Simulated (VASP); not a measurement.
# A VASP study of SbMo2N (PBE): structure first, properties next, part 2 of 2

Wanted: the relaxed cell of SbMo2N and its properties. The cell is invented: it takes the structure of COD entry 1539074, MoP (space group 187 there), with some of its atoms replaced by other elements, volume scaled by an estimate. It may not be a known or stable phase.

VASP 6.6.1; PBE, no spin polarisation; plane waves and PAW (Sb, Mo_sv, N); invented cell.

Still holding for the runs below: This run has no spin polarisation, although Mo can carry a moment.

So far. Step 6 (Density of states (PBE)): The finer mesh and the other smearing move the Fermi level by +0.01 eV from the 8×8×4 run, a small shift, which tests the Fermi level alone. Of the states within 0.3 eV of the Fermi level, the largest shares in the PAW spheres are Mo d 74 %. The rest lies in smaller channels or between the spheres. The relaxed cell has a = 3.113, c = 6.919 Å (conventional setting).

## (8) Core levels (PBE)

Core levels shift with the potential at each site, so they tell like atoms on unlike sites apart.

File INCAR:

```
SYSTEM = SbMo2N
PREC = Accurate
ENCUT = 520
EDIFF = 1E-06
NELM = 100
ISMEAR = -1
SIGMA = 0.05
LREAL = .FALSE.
ALGO = Normal
GGA = PE
NBANDS = 25
LORBIT = 11
LWAVE = .FALSE.
LCHARG = .FALSE.
KPAR = 2
ICORELEVEL = 1
```

File POSCAR:

```
SbMo2N
1.0
    3.1132811107      0.0000000000      0.0000000000
   -1.5566405554      2.6961806140      0.0000000000
    0.0000000000      0.0000000000      6.9188880860
Sb Mo N
1 2 1
Direct
    0.3333333300      0.6666666700      0.0000000000
    0.0000000000      0.0000000000      0.3111528614
    0.0000000000      0.0000000000      0.6888471386
    0.3333333300      0.6666666700      0.5000000000
```

File KPOINTS:

```
Automatic mesh
0
Gamma
8 8 4
0 0 0
```

PAW data sets: Sb, Mo_sv and N (PBE family, release 64).

Run with:

```console
$ mpirun -np 2 vasp_std
```

The job ended after 15 s (2 MPI ranks of AMD EPYC 9R14 (Zen 4), shared host; peak memory 0.35 GiB).

These are scalar-relativistic Kohn-Sham levels of the ground state, with no core hole, so they are not binding energies.

This step gave:

| Property | Result |
| --- | --- |
| electronic steps | 14 |
| free energy (TOTEN) | -33.78 eV |
| pressure | -0.08007 GPa |

Kohn-Sham core levels. Core levels, by row:

```
atom  shell  level below the Fermi level (eV)
 Sb1     1s                             30293
 Sb1     2s                              4605
 Sb1     2p                              4133
 Sb1     3s                               899
 Sb1     3p                             745.3
 Sb1     3d                             510.8
 Sb1     4s                             144.3
 Sb1     4p                             97.31
 Sb1     4d                             29.19
 Mo2     1s                             19816
 Mo2     2s                              2797
 Mo2     2p                              2500
 Mo2     3s                             473.7
 Mo2     3p                             376.5
 Mo2     3d                             218.3
 Mo3     1s                             19816
 Mo3     2s                              2797
 Mo3     2p                              2500
 Mo3     3s                             473.7
 Mo3     3p                             376.5
 Mo3     3d                             218.3
  N4     1s                             378.2
```

Atoms of one element give levels within 0.1 eV of each other.

## (9) Independent-particle dielectric function (PBE)

LOPTICS sums transitions from filled to empty bands. The mesh is finer than in the run before. NBANDS is raised for it.

INCAR: that of step 8 with these lines changed.

```diff
@@ -10,3 +10,3 @@
 GGA = PE
-NBANDS = 25
+NBANDS = 51
 LORBIT = 11
@@ -15,2 +15,4 @@
 KPAR = 2
-ICORELEVEL = 1
+LOPTICS = .TRUE.
+NEDOS = 1500
+CSHIFT = 0.1
```

POSCAR is that of step 8.

File KPOINTS:

```
Automatic mesh
0
Gamma
12 12 5
0 0 0
```

Run with:

```console
$ mpirun -np 2 vasp_std
```

The job ended after 50 s (2 MPI ranks; peak memory 0.77 GiB).

These are independent-particle spectra without excitons or local fields. Fine structure and low peaks depend on the mesh and on CSHIFT. The intraband (Drude) part is not in this spectrum.

Numbers from this step:

| Property | Result |
| --- | --- |
| electronic steps | 13 |
| bands | 51 |
| irreducible k points | 57 |
| free energy (TOTEN) | -33.77 eV |
| energy at zero smearing | -33.76 eV |
| pressure | 7.81e-4 GPa |

The imaginary dielectric function has structure finer than the step of the table below, so its rows give means over 0.5 eV, whole bins alone (the curve runs from 0 to 25.0 eV). Peaks (eV: height): xx 0.14: 50.5, 0.65: 62.3; zz 0.14: 165.

The imaginary dielectric function by photon energy; means over each step:

```
photon energy (eV)     xx     zz
               0.5   47.6   76.9
               1.0   36.0   55.5
               1.5   22.7   47.8
               2.0   17.9   27.1
               2.5   16.1   13.7
               3.0   17.6   12.0
               3.5   15.1   12.8
               4.0   15.2   14.8
               4.5   17.1   12.3
               5.0   17.0   14.5
               5.5   13.5   16.7
               6.0   10.1   12.6
               6.5   8.54   8.30
               7.0   7.30   7.45
               7.5   7.59   7.68
               8.0   6.53   6.19
               8.5   4.81   4.40
               9.0   4.15   3.31
               9.5   3.09   3.01
              10.0   3.03   3.01
              10.5   3.10   2.27
              11.0   2.83   1.82
              11.5   2.63   1.69
              12.0   2.09   1.81
              12.5   1.86   1.60
              13.0   1.69   1.51
              13.5   1.64   1.45
              14.0   1.45   1.36
              14.5   1.32   1.56
              15.0   1.32   1.44
              15.5   1.13   1.20
              16.0   1.16   1.21
              16.5   1.02  0.962
              17.0  0.960  0.852
              17.5   1.00  0.794
              18.0  0.922  0.815
              18.5  0.930  0.754
              19.0  0.884  0.844
              19.5  0.809  0.811
              20.0  0.700  0.804
              20.5  0.582  0.526
              21.0  0.546  0.474
              21.5  0.528  0.468
              22.0  0.568  0.568
              22.5  0.581  0.615
              23.0  0.577  0.645
              23.5  0.546  0.655
              24.0  0.469  0.594
              24.5  0.384  0.481
```

Real dielectric function against photon energy:

```
photon energy (eV)       xx       zz
                 0      133      316
                 1     7.64     21.5
                 2     7.53    -12.1
                 3     7.64     1.65
                 4     5.49     1.97
                 5    -1.48     3.62
                 6    -3.20    -5.97
                 7    -2.73    -3.12
                 8    -4.14    -4.98
                 9    -3.29    -3.52
                10    -2.03    -2.86
                11    -1.72    -1.99
                12    -1.85    -1.45
                13    -1.24   -0.994
                14    -1.13   -0.572
                15   -0.873   -0.964
                16   -0.553   -0.817
                17   -0.364   -0.524
                18   -0.331   -0.282
                19   -0.289   -0.127
                20   -0.299   -0.296
                21  -0.0508  -0.0185
                22    0.125    0.186
                23   0.0954    0.145
                24   0.0743   0.0162
```

## (10) Self-consistent run (PBE) with a changed input

This run is made with a changed input; what comes of it follows.

File INCAR:

```
SYSTEM = SbMo2N
PREC = Accurate
ENCUT = 520
EDIFF = 1E-06
NELM = 84
ISMEAR = -1
SIGMA = 0.05
LREAL = .FALSE.
ALGO = Normal
GGA = PE
NBANDS = 25
LORBIT = 11
LWAVE = .FALSE.
LCHARG = .FALSE.
KPAR = 2
ISIF = 2
```

File POSCAR:

```
SbMo2N
1.0
    3.1132811107      0.0000000000      0.0000000000
   -1.5566405554      2.6961806140      0.0000000000
    0.0000000000      0.0000000000      6.9188880860
Sb Mo N
1 2 1
Direct
    0.3333300000      0.6666700000      0.0000000000
    0.0000000000      0.0000000000      0.3111500000
    0.0000000000      0.0000000000      0.6888500000
    0.2180800000      0.7908500000      0.0390700000
```

File KPOINTS:

```
Automatic mesh
0
Gamma
8 8 4
0 0 0
```

Run with:

```console
$ mpirun -np 2 vasp_std
```

It took 78 s on 2 MPI ranks; peak memory 0.58 GiB.

The run converged, but on settings that are not sound, so its numbers are not to be trusted.

The fault in the input: overlapping atoms. Two atoms sit far too close; correct POSCAR.

## (11) Outcome

```yaml
relaxed_volume: 14.52 Å³/atom
relaxed_conventional_cell_a_b_c: 3.113, 3.113, 6.919 Å; angles 90.0, 90.0, 120.0°
space_group_after_relaxing_within_0p02_a: P-6m2 (No. 187)
band_gap: none, a metal
dos_at_the_fermi_level: 2.15 states/eV/cell
highest_zone_centre_mode: 404 cm⁻¹
shallowest_level_of_the_frozen_cores: Sb1 4d, 29.2 eV deep
```

What this shows: With PBE, SbMo2N relaxes to 14.52 Å³/atom in space group P-6m2 (held by the symmetry of the run) and comes out as a metal. Bands along the symmetry lines (PBE): Of the bands kept, 2 cross the Fermi level on this path. Zone-centre phonons (PBE): The highest mode in this list at Γ, 404.0 cm⁻¹, is mostly motion of N (92 % of the kinetic energy). Spin-orbit coupling is left out, and with elements this heavy it would split and shift bands near the Fermi level. The k-sampling is coarse for a metal, so the Fermi level, pressures and the shape of the cell carry errors. Magnetism was not tested. Modes at Γ alone can't show that the crystal is stable at other wave vectors. No search among competing phases was made. All values are for a static lattice at zero temperature.

[Lines on the potential files, build, host, timing and source positions are cut from VASP's logs without a mark.]

[Logs are printed without paths, hosts, clocks, repeated set-up lines and the standing remarks that a program may print on its own settings, such as how far it seeks lower states.]

[Hosts, paths, dates, database ids (printed as entryN), source tags and the programs' standing remarks are cut or masked in the printed files.]

[A measured line is paired with the nearest computed mode of its activity, which favours agreement.]

[In band tables of VASP the shares of atoms and orbitals are scaled to a sum of 1 inside the atoms' spheres.]
